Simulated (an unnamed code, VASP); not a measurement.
# Cross-check of TePtSe between VASP and the unnamed code, part 2 of 3

Aim: how closely do two programs agree when they are given the same cell, functional and k mesh? The cell is taken from a series of runs on this material, whose earlier steps may have relaxed, scaled, displaced or heated it; both programs get it as it stands.

VASP 6.6.1 and the unnamed code.

So far: The structure; the unnamed code: zone-centre phonons, PBEsol, pair 1.

## (3) VASP: zone-centre phonons, PBEsol, pair 1

Level of this step: PBEsol; plane waves and PAW (Pt, Se, Te) (VASP).

The same cell, functional and mesh now go to VASP, with its own data sets.

Lines of VASP's logs that name or quote its potential files are left out.

Contents of INCAR:

```
SYSTEM = TePtSe
PREC = Accurate
ENCUT = 500
EDIFF = 1E-08
NELM = 120
ISMEAR = 0
SIGMA = 0.01
LREAL = .FALSE.
ALGO = Normal
GGA = PS
NBANDS = 17
LASPH = .TRUE.
LORBIT = 11
LWAVE = .FALSE.
LCHARG = .FALSE.
ISIF = 2
LDIPOL = .TRUE.
IDIPOL = 3
DIPOL = 0.5 0.5 0.332
LVHAR = .TRUE.
IBRION = 8
GGA_COMPAT = .FALSE.
EFERMI = MIDGAP
NELMDL = -8
KPAR = 2
```

Contents of POSCAR:

```
TePtSe
1.0
    3.7253674150      0.0000000000      0.0000000000
   -1.8626837075      3.3260441441      0.0000000000
    0.0000000000      0.0000000000     30.0000000000
Pt Se Te
1 1 1
Direct
    0.9996965318      0.9993930636      0.3337101348
    0.3299576950      0.6599153900      0.3771163541
    0.6703457732      0.3406915464      0.2858401776
```

Contents of KPOINTS:

```
Automatic mesh
0
Gamma
9 9 1
0 0 0
```

The projector-augmented-wave data sets are Pt, Se and Te (PBE family, release 64).

Run with:

```
> mpirun -np 2 vasp_std
```

Numbers of over 12 decimals in the logs are rounded to 6 here.

Output:

```text
[banner, memory and clock lines left out]
running    2 mpi-ranks, on    1 nodes
 distrk:  each k-point on    1 cores,    2 groups
 distr:  one band on    1 cores,    1 groups

 POSCAR found type information on POSCAR PtSeTe
 POSCAR found :  3 types and       3 ions
|                                                                             |
|               ----> ADVICE to this user running VASP <----                  |
|                                                                             |
|     You enforced a specific xc type in the INCAR file but a different       |
|     [... a line on the potential file left out ...]
|     I HOPE YOU KNOW WHAT YOU ARE DOING!                                     |
|                                                                             |

 LDA part: xc-table for (Slater+PW92), standard interpolation
 POSCAR, INCAR and KPOINTS ok, starting setup
 FFT: planning ... GRIDC
 FFT: planning ... GRID_SOFT
 FFT: planning ... GRID
 WAVECAR not read
 entering main loop
       N       E                     dE             d eps       ncg     rms          rms(c)
DAV:   1     0.167349335667E+03    0.16735E+03   -0.64869E+03   850   0.867E+02
DAV:   2     0.314606801352E+01   -0.16420E+03   -0.15475E+03  1406   0.152E+02
DAV:   3    -0.157294407363E+02   -0.18876E+02   -0.18748E+02  1074   0.656E+01
DAV:   4    -0.160637506797E+02   -0.33431E+00   -0.33371E+00  1140   0.104E+01
DAV:   5    -0.160715169706E+02   -0.77663E-02   -0.77659E-02  1343   0.146E+00
DAV:   6    -0.160715669445E+02   -0.49974E-04   -0.49973E-04  1177   0.108E-01
DAV:   7    -0.160715685601E+02   -0.16156E-05   -0.16155E-05  1360   0.168E-02
DAV:   8    -0.160715685759E+02   -0.15818E-07   -0.15756E-07  1206   0.156E-03    0.130E+01
DAV:   9    -0.154530400608E+02    0.61853E+00   -0.40608E+00  1132   0.180E+01    0.775E+00
DAV:  10    -0.153482857293E+02    0.10475E+00   -0.14774E+00  1012   0.104E+01    0.299E+00
DAV:  11    -0.152738979013E+02    0.74388E-01   -0.19465E-01  1113   0.383E+00    0.671E-01
DAV:  12    -0.152717674785E+02    0.21304E-02   -0.42716E-02  1080   0.158E+00    0.267E-01
DAV:  13    -0.152714163568E+02    0.35112E-03   -0.36010E-03  1168   0.383E-01    0.196E-01
DAV:  14    -0.152714551767E+02   -0.38820E-04   -0.43807E-04  1108   0.110E-01    0.110E-01
[...]
DAV:  25    -0.152715356978E+02   -0.70194E-06   -0.95824E-09   950   0.496E-04    0.110E-04
DAV:  26    -0.152715363384E+02   -0.64060E-06   -0.61452E-09   919   0.269E-04    0.219E-04
DAV:  27    -0.152715367660E+02   -0.42759E-06   -0.49479E-09   906   0.163E-04    0.110E-04
DAV:  28    -0.152715369263E+02   -0.16030E-06   -0.49844E-10   854   0.131E-04    0.388E-05
DAV:  29    -0.152715370466E+02   -0.12028E-06   -0.57960E-10   778   0.940E-05    0.430E-05
DAV:  30    -0.152715370711E+02   -0.24583E-07    0.34612E-10   843   0.331E-05    0.271E-05
DAV:  31    -0.152715370834E+02   -0.12291E-07    0.40272E-10   822   0.287E-05    0.776E-06
DAV:  32    -0.152715370873E+02   -0.38710E-08    0.47133E-10   844   0.189E-05
   1 F= -.15271537E+02 E0= -.15271537E+02  d E =0.000000E+00
 Linear response reoptimize wavefunctions to high precision
DAV:   1    -0.152715370883E+02   -0.97634E-09    0.48149E-10   866   0.598E-06
DAV:   2    -0.152715370883E+02   -0.19099E-10    0.49248E-10   864   0.197E-06
 Linear response DOF=           9
 Linear response progress:
  Degree of freedom:   1/  9
       N       E                     dE             d eps       ncg     rms          rms(c)
RMM:   1    -0.253727483329E+00   -0.25373E+00   -0.24790E-01  2551   0.333E+00
RMM:   2    -0.248174282879E+00    0.55532E-02   -0.74703E-03  2128   0.511E-01    0.204E-01
RMM:   3    -0.248001711741E+00    0.17257E-03   -0.45490E-04  2124   0.131E-01    0.121E-01
RMM:   4    -0.248519171137E+00   -0.51746E-03   -0.73576E-04  2232   0.150E-01    0.221E-02
RMM:   5    -0.248479705914E+00    0.39465E-04   -0.53599E-05  2261   0.446E-02    0.928E-03
[...]
RMM:   1    -0.762206357878E-01   -0.76221E-01    0.63699E-02  3347   0.147E+00
RMM:   2    -0.754474201507E-01    0.77322E-03   -0.26035E-03  2197   0.255E-01    0.105E-01
RMM:   3    -0.754300422656E-01    0.17378E-04   -0.11500E-04  2307   0.547E-02    0.597E-02
RMM:   4    -0.754509346945E-01   -0.20892E-04   -0.29182E-05  2366   0.331E-02    0.608E-03
RMM:   5    -0.754454638340E-01    0.54709E-05   -0.94511E-07  2478   0.605E-03    0.218E-03
RMM:   6    -0.754402803563E-01    0.51835E-05   -0.20355E-07  2484   0.226E-03    0.424E-04
RMM:   7    -0.754405189140E-01   -0.23856E-06   -0.32494E-08  2509   0.634E-04    0.184E-04
RMM:   8    -0.754406830187E-01   -0.16410E-06    0.11854E-08  2509   0.270E-04    0.765E-05
RMM:   9    -0.754407007847E-01   -0.17766E-07    0.29823E-08  2519   0.995E-05    0.375E-05
RMM:  10    -0.754406741399E-01    0.26645E-07   -0.84349E-11  2454   0.688E-05    0.132E-05
RMM:  11    -0.754406778631E-01   -0.37232E-08    0.11157E-11  2550   0.349E-05    0.509E-06
 first order change of Fermi-energy  -0.83824E-03
 force on displaced ion       2 direction 1 :  -7.529   0.000  -0.001
 Linear response progress:
  Degree of freedom:   5/  9
       N       E                     dE             d eps       ncg     rms          rms(c)
RMM:   1    -0.768930120004E-01   -0.76893E-01    0.65411E-02  2028   0.148E+00
[...]
RMM:   4    -0.105824626417E+00    0.27515E-02   -0.21036E-03  1478   0.187E-01    0.949E-02
RMM:   5    -0.105781940450E+00    0.42686E-04   -0.30452E-04  1513   0.733E-02    0.249E-02
RMM:   6    -0.105890979623E+00   -0.10904E-03   -0.98962E-06  1519   0.170E-02    0.149E-02
[... 6 lines left out ...]
RMM:  13    -0.106146505940E+00   -0.25105E-05   -0.45183E-07  1604   0.117E-03    0.124E-04
RMM:  14    -0.106145801430E+00    0.70451E-06   -0.20095E-06  1598   0.258E-04    0.751E-05
RMM:  15    -0.106145058482E+00    0.74295E-06   -0.10295E-06  1663   0.431E-04    0.449E-05
RMM:  16    -0.106144148505E+00    0.90998E-06   -0.21909E-07  1634   0.145E-04    0.329E-05
RMM:  17    -0.106143131395E+00    0.10171E-05    0.39868E-07  1643   0.127E-04    0.129E-05
RMM:  18    -0.106142829832E+00    0.30156E-06   -0.97753E-08  1602   0.571E-05    0.737E-06
RMM:  19    -0.106142508128E+00    0.32170E-06   -0.72527E-08  1614   0.560E-05    0.406E-06
RMM:  20    -0.106142498761E+00    0.93672E-08   -0.23317E-08  1493   0.311E-05    0.212E-06
 first order change of Fermi-energy  -0.40381E+00
 force on displaced ion       2 direction 3 :   0.000   0.088  -9.637
 Linear response progress:
  Degree of freedom:   7/  9
       N       E                     dE             d eps       ncg     rms          rms(c)
RMM:   1    -0.401419561324E-01   -0.40142E-01    0.29297E-02  3430   0.104E+00
RMM:   2    -0.398108529515E-01    0.33110E-03   -0.19396E-03  2305   0.215E-01    0.882E-02
RMM:   3    -0.397636176713E-01    0.47235E-04   -0.88221E-05  2226   0.528E-02    0.559E-02
RMM:   4    -0.397196229528E-01    0.43995E-04   -0.25056E-05  2346   0.290E-02    0.711E-03
RMM:   5    -0.397110125449E-01    0.86104E-05   -0.12319E-06  2478   0.616E-03    0.349E-03
RMM:   6    -0.397045012480E-01    0.65113E-05   -0.32298E-07  2469   0.264E-03    0.114E-03
RMM:   7    -0.397039815433E-01    0.51970E-06   -0.23709E-08  2524   0.683E-04    0.619E-04
RMM:   8    -0.397038324415E-01    0.14910E-06   -0.11452E-08  2511   0.275E-04    0.293E-04
RMM:   9    -0.397037509576E-01    0.81484E-07   -0.69098E-09  2512   0.119E-04    0.883E-05
RMM:  10    -0.397037429370E-01    0.80205E-08    0.94222E-09  2526   0.566E-05    0.260E-05
 first order change of Fermi-energy  -0.79615E-03
 force on displaced ion       3 direction 1 :  -8.898   0.001  -0.000
 Linear response progress:
  Degree of freedom:   8/  9
       N       E                     dE             d eps       ncg     rms          rms(c)
RMM:   1    -0.409287263191E-01   -0.40929E-01    0.30918E-02  2099   0.105E+00
RMM:   2    -0.404810643047E-01    0.44766E-03   -0.19818E-03  1409   0.219E-01    0.909E-02
RMM:   3    -0.404336335544E-01    0.47431E-04   -0.93325E-05  1376   0.547E-02    0.580E-02
RMM:   4    -0.403938086115E-01    0.39825E-04   -0.26350E-05  1465   0.301E-02    0.873E-03
RMM:   5    -0.403853487572E-01    0.84599E-05   -0.34692E-06  1518   0.902E-03    0.465E-03
RMM:   6    -0.403814117955E-01    0.39370E-05   -0.74703E-07  1512   0.395E-03    0.274E-03
RMM:   7    -0.403774178706E-01    0.39939E-05   -0.83039E-08  1529   0.180E-03    0.886E-04
RMM:   8    -0.403773698327E-01    0.48038E-07   -0.13690E-08  1544   0.628E-04    0.397E-04
RMM:   9    -0.403772368173E-01    0.13302E-06   -0.15098E-08  1546   0.208E-04    0.126E-04
RMM:  10    -0.403772122782E-01    0.24539E-07   -0.24666E-08  1559   0.716E-05    0.681E-05
RMM:  11    -0.403772122154E-01    0.62815E-10    0.37389E-09  1519   0.558E-05    0.929E-06
 first order change of Fermi-energy   0.45251E+00
 force on displaced ion       3 direction 2 :   0.000  -8.797   0.100
 Linear response progress:
  Degree of freedom:   9/  9
       N       E                     dE             d eps       ncg     rms          rms(c)
RMM:   1    -0.805225664085E-01   -0.80523E-01    0.32015E-02  2350   0.118E+00
RMM:   2    -0.761522526976E-01    0.43703E-02   -0.28691E-03  1512   0.316E-01    0.237E-01
RMM:   3    -0.743105741960E-01    0.18417E-02   -0.16139E-02  1586   0.450E-01    0.235E-01
RMM:   4    -0.716285465480E-01    0.26820E-02   -0.19450E-03  1493   0.183E-01    0.928E-02
RMM:   5    -0.715490841432E-01    0.79462E-04   -0.36303E-04  1517   0.809E-02    0.208E-02
RMM:   6    -0.716360888951E-01   -0.87005E-04   -0.90305E-06  1535   0.155E-02    0.143E-02
RMM:   7    -0.717237075564E-01   -0.87619E-04   -0.31559E-06  1535   0.961E-03    0.584E-03
RMM:   8    -0.717660146452E-01   -0.42307E-04   -0.13398E-06  1536   0.483E-03    0.275E-03
RMM:   9    -0.717987485372E-01   -0.32734E-04   -0.70556E-07  1547   0.302E-03    0.182E-03
RMM:  10    -0.718545346101E-01   -0.55786E-04   -0.16736E-06  1526   0.397E-03    0.804E-04
RMM:  11    -0.718740171254E-01   -0.19483E-04   -0.12172E-06  1555   0.218E-03    0.360E-04
RMM:  12    -0.718834482728E-01   -0.94311E-05   -0.92981E-07  1586   0.903E-04    0.251E-04
RMM:  13    -0.718867558302E-01   -0.33076E-05   -0.80497E-07  1608   0.120E-03    0.108E-04
RMM:  14    -0.718858007195E-01    0.95511E-06   -0.61839E-07  1630   0.418E-04    0.656E-05
[...]
RMM:  19    -0.718827454187E-01    0.23644E-06    0.75717E-09  1608   0.433E-05    0.452E-06
RMM:  20    -0.718827050475E-01    0.40371E-07    0.10862E-09  1563   0.312E-05    0.285E-06
RMM:  21    -0.718827317298E-01   -0.26682E-07   -0.19093E-08  1456   0.193E-05    0.144E-06
RMM:  22    -0.718828210865E-01   -0.89357E-07   -0.14975E-08  1444   0.188E-05    0.944E-07
RMM:  23    -0.718828838057E-01   -0.62719E-07   -0.19128E-08  1457   0.174E-05    0.809E-07
RMM:  24    -0.718829172988E-01   -0.33493E-07   -0.18475E-08  1388   0.162E-05    0.292E-07
RMM:  25    -0.718829313114E-01   -0.14013E-07   -0.24278E-08  1347   0.160E-05    0.133E-07
RMM:  26    -0.718829376414E-01   -0.63300E-08   -0.19811E-08  1333   0.158E-05    0.884E-08
 first order change of Fermi-energy  -0.26999E+00
 force on displaced ion       3 direction 3 :   0.000   0.110 -10.286
 Linear response finished
```

From OUTCAR (step 3):

```text
ion  position               nearest neighbor table
   1  1.000  0.999  0.334-   2 2.54   2 2.54   2 2.55   3 2.61   3 2.61   3 2.62
   2  0.330  0.660  0.377-   1 2.54   1 2.54   1 2.55
   3  0.670  0.341  0.286-   1 2.61   1 2.61   1 2.62

  LATTYP: Found a base centered orthorhombic cell.
 ALAT       =     3.7253674150
 B/A-ratio  =     1.7856193892
 C/A-ratio  =     8.0528969785

 Subroutine GETGRP returns: Found  2 space group operations
 (whereof  2 operations were pure point group operations)

The static configuration has the point symmetry C_1h.

 Found     25 irreducible k-points:

   k-points           NKPTS =     25   k-points in BZ     NKDIM =     25   number of bands    NBANDS=     17

   dimension x,y,z NGX =    28 NGY =   28 NGZ =  224
   dimension x,y,z NGXF=    56 NGYF=   56 NGZF=  448

   ENCUT  =  500.0 eV  36.75 Ry    6.06 a.u.   6.79  6.95 54.70*2*pi/ulx,y,z

   NELECT =      22.0000    total number of electrons

 k-points in reciprocal lattice and weights: Automatic mesh
   0.00000000  0.00000000  0.00000000       0.012
   0.11111111  0.00000000  0.00000000       0.049
   0.22222222 -0.00000000  0.00000000       0.049
   0.33333333  0.00000000  0.00000000       0.049
   0.44444444 -0.00000000  0.00000000       0.049
   0.00000000  0.11111111  0.00000000       0.025
   0.11111111  0.11111111  0.00000000       0.049
   0.22222222  0.11111111  0.00000000       0.049
   0.33333333  0.11111111  0.00000000       0.049
[...]
0.00000000  0.44444444  0.00000000       0.025
   0.11111111  0.44444444  0.00000000       0.025

 dipolmoment           0.000000      0.000000      0.052466 electrons x Angstroem

 average (electrostatic) potential at core
       1 -77.1655       2 -61.0415       3 -97.2650

  Total        1.5863549      0.4612736     -0.0093867      0.0000000      0.0002403      0.0000000
  in kB        6.8374249      1.9881576     -0.0404579      0.0000000      0.0010355      0.0000000
  external PRESSURE =       2.9283749 kB  Pullay stress =       0.0000000 kB

  energy-cutoff  :      500.00
  volume of cell :      371.72
      direct lattice vectors                 reciprocal lattice vectors
     3.725367415  0.000000000  0.000000000     0.268429899  0.150328732  0.000000000
    -1.862683708  3.326044144  0.000000000     0.000000000  0.300657465  0.000000000
     0.000000000  0.000000000 30.000000000     0.000000000  0.000000000  0.033333333

 POSITION                                       TOTAL-FORCE (eV/Angst)
 -----------------------------------------------------------------------------------
      1.86268      3.32403     10.01130         0.000000      0.000872     -0.009524
     -0.00000      2.19491     11.31349         0.000000     -0.000468      0.006429
      1.86268      1.13316      8.57521         0.000000     -0.000404      0.003095
 -----------------------------------------------------------------------------------
    total drift:                                0.000000     -0.000035     -0.000180

 Eigenvectors and eigenvalues of the dynamical matrix
 ----------------------------------------------------

   1 f  =    6.390077 THz    40.150038 2PiTHz  213.150025 cm-1    26.427223 meV
             X         Y         Z           dx          dy          dz
      1.862684  3.324025 10.011304    -0.000000    0.091180   -0.616861
     -0.000000  2.194908 11.313491     0.000000   -0.077506    0.751142
      1.862684  1.133155  8.575205     0.000000   -0.051810    0.195609

   2 f  =    6.219115 THz    39.075855 2PiTHz  207.447361 cm-1    25.720183 meV
             X         Y         Z           dx          dy          dz
      1.862684  3.324025 10.011304     0.697353   -0.000000   -0.000000
     -0.000000  2.194908 11.313491    -0.602072    0.000000    0.000000
      1.862684  1.133155  8.575205    -0.388855    0.000000    0.000000

   3 f  =    6.092314 THz    38.279137 2PiTHz  203.217719 cm-1    25.195775 meV
             X         Y         Z           dx          dy          dz
      1.862684  3.324025 10.011304     0.000000    0.696122    0.075839
     -0.000000  2.194908 11.313491    -0.000000   -0.576918   -0.106964
      1.862684  1.133155  8.575205    -0.000000   -0.406533   -0.010849

   4 f  =    5.249008 THz    32.980489 2PiTHz  175.088055 cm-1    21.708142 meV
             X         Y         Z           dx          dy          dz
      1.862684  3.324025 10.011304     0.000000    0.008494    0.331774
     -0.000000  2.194908 11.313491    -0.000000   -0.028275    0.480564
      1.862684  1.133155  8.575205     0.000000    0.011766   -0.811156

   5 f  =    4.589553 THz    28.837011 2PiTHz  153.091003 cm-1    18.980857 meV
             X         Y         Z           dx          dy          dz
      1.862684  3.324025 10.011304    -0.166653   -0.000000   -0.000000
     -0.000000  2.194908 11.313491    -0.663881   -0.000000   -0.000000
      1.862684  1.133155  8.575205     0.729033    0.000000    0.000000

   6 f  =    4.539199 THz    28.520626 2PiTHz  151.411369 cm-1    18.772609 meV
             X         Y         Z           dx          dy          dz
      1.862684  3.324025 10.011304     0.000000   -0.146352   -0.007226
     -0.000000  2.194908 11.313491     0.000000   -0.680712   -0.014427
      1.862684  1.133155  8.575205    -0.000000    0.717291    0.021098

   7 f/i=    0.002050 THz     0.012881 2PiTHz    0.068381 cm-1     0.008478 meV
             X         Y         Z           dx          dy          dz
      1.862684  3.324025 10.011304     0.697084   -0.000000   -0.000000
     -0.000000  2.194908 11.313491     0.443589   -0.000000   -0.000000
      1.862684  1.133155  8.575205     0.563297   -0.000000   -0.000000

   8 f/i=    0.002523 THz     0.015852 2PiTHz    0.084155 cm-1     0.010434 meV
             X         Y         Z           dx          dy          dz
      1.862684  3.324025 10.011304    -0.000000   -0.696855   -0.001056
     -0.000000  2.194908 11.313491    -0.000000   -0.443835   -0.000712
      1.862684  1.133155  8.575205    -0.000000   -0.563384   -0.000852

   9 f/i=    0.109275 THz     0.686594 2PiTHz    3.645015 cm-1     0.451924 meV
             X         Y         Z           dx          dy          dz
      1.862684  3.324025 10.011304    -0.000000   -0.001634    0.709650
     -0.000000  2.194908 11.313491    -0.000000   -0.000091    0.439539
      1.862684  1.133155  8.575205    -0.000000   -0.000626    0.550636

 ELASTIC MODULI CONTR FROM IONIC RELAXATION (kBar)
 Direction    XX          YY          ZZ          XY          YZ          ZX
 --------------------------------------------------------------------------------
 XX        -180.6474    -88.9423   -159.1035      0.0000     84.1000     -0.0000
 YY         -88.9423   -164.6189   -157.1987      0.0000    -69.3757     -0.0000
 ZZ        -159.1035   -157.1987   -193.0244      0.0000      1.3043     -0.0000
 XY           0.0000      0.0000      0.0000    -48.4775      0.0000     79.3420
 YZ          84.1000    -69.3757      1.3043      0.0000   -141.5149     -0.0000
 ZX          -0.0000     -0.0000     -0.0000     79.3420     -0.0000   -130.4650
 --------------------------------------------------------------------------------

 vacuum level on the upper side and lower side of the slab         2.561         1.795
```

## (4) Differences

Known differences besides the potentials themselves: fixed occupations in the unnamed code, narrow Gaussian smearing in VASP; the unnamed code cuts the interaction across the vacuum, VASP repeats the sheet with a dipole correction; the data sets hold 50 valence electrons in the unnamed code (on its PAW soft_1 files) and 22 in VASP; the cutoff is 420 eV in the unnamed code and 500 eV in VASP; the unnamed code makes its cores anew for this functional, VASP keeps those of its PBE data sets. Total energies have different zeros and are not compared.

The two programs side by side:

| quantity | unnamed code | VASP | difference |
| --- | --- | --- | --- |
| optical mode 1 (cm⁻¹) | 151.4 | 151.4 | -0.03 % |
| optical mode 2 (cm⁻¹) | 153.1 | 153.1 | -0.03 % |
| optical mode 3 (cm⁻¹) | 174.9 | 175.1 | -0.11 % |
| optical mode 4 (cm⁻¹) | 202.7 | 203.2 | -0.24 % |
| optical mode 5 (cm⁻¹) | 207.0 | 207.4 | -0.20 % |
| optical mode 6 (cm⁻¹) | 212.2 | 213.2 | -0.43 % |

Modes are paired by rising frequency, not by their patterns, so a pair may set unlike modes beside each other; they are those without the splitting of longitudinal modes. With vacuum in the cell, a pressure given here is an average over mostly empty space and none of the material.

## Rerun: the dipole correction in a response run

The input of VASP's phonon run in step 3 combines linear response (IBRION = 8) with the dipole correction (LDIPOL). VASP doesn't warn of that, but in this version the combination can spoil the modes that move atoms along the normal.

The rerun leaves the dipole correction out. Changes to INCAR:

```diff
-LDIPOL = .TRUE.
-IDIPOL = 3
-DIPOL = 0.5 0.5 0.332
-LVHAR = .TRUE.
-KPAR = 2
+KPAR = 8
```

KPAR shares the k points among the ranks. The runs side by side:

| run | LDIPOL |
| --- | --- |
| first run | on |
| rerun | off |
| finite displacements | on |

The modes in cm⁻¹, with imaginary ones negative and each column sorted, so that a row need not be the same vibration throughout:

| no. | first run | rerun | finite displacements | unnamed code, unchanged |
| --- | --- | --- | --- | --- |
| 1 | -3.6 | -0.1 | -0.1 | 0.0 |
| 2 | -0.1 | -0.1 | -0.1 | 0.0 |
| 3 | -0.1 | -0.1 | 0.0 | 0.0 |
| 4 | 151.4 | 151.4 | 151.4 | 151.4 |
| 5 | 153.1 | 153.1 | 153.1 | 153.1 |
| 6 | 175.1 | 175.4 | 175.3 | 174.9 |
| 7 | 203.2 | 203.2 | 203.2 | 202.7 |
| 8 | 207.4 | 207.4 | 207.5 | 207.0 |
| 9 | 213.2 | 212.7 | 212.7 | 212.2 |

Finite displacements (IBRION = 6) are an independent check, and do work with the dipole correction. Row by row, the rerun and that check differ by at most 0.1 cm⁻¹. The first run was on 2 MPI ranks of Intel Xeon Platinum 8559C (Emerald Rapids), shared host. The new runs used another build of VASP 6.6.1, on 8 MPI ranks of AMD EPYC (Zen 4) in a virtual machine, shared host.

Row by row, the first run and the rerun differ by at most 3.6 cm⁻¹. Row by row, the rerun and the unnamed code differ by at most 0.6 cm⁻¹. The other numbers above are still those of the first settings.

[end of part 2 of 3]

[Lines on the potential files, build, host, timing and source positions are cut from VASP's logs without a mark.]

[Logs are printed without paths, hosts, clocks, repeated set-up lines and the standing remarks that a program may print on its own settings, such as how far it seeks lower states.]

[Hosts, paths, dates, database ids (printed as entryN), source tags and the programs' standing remarks are cut or masked in the printed files.]
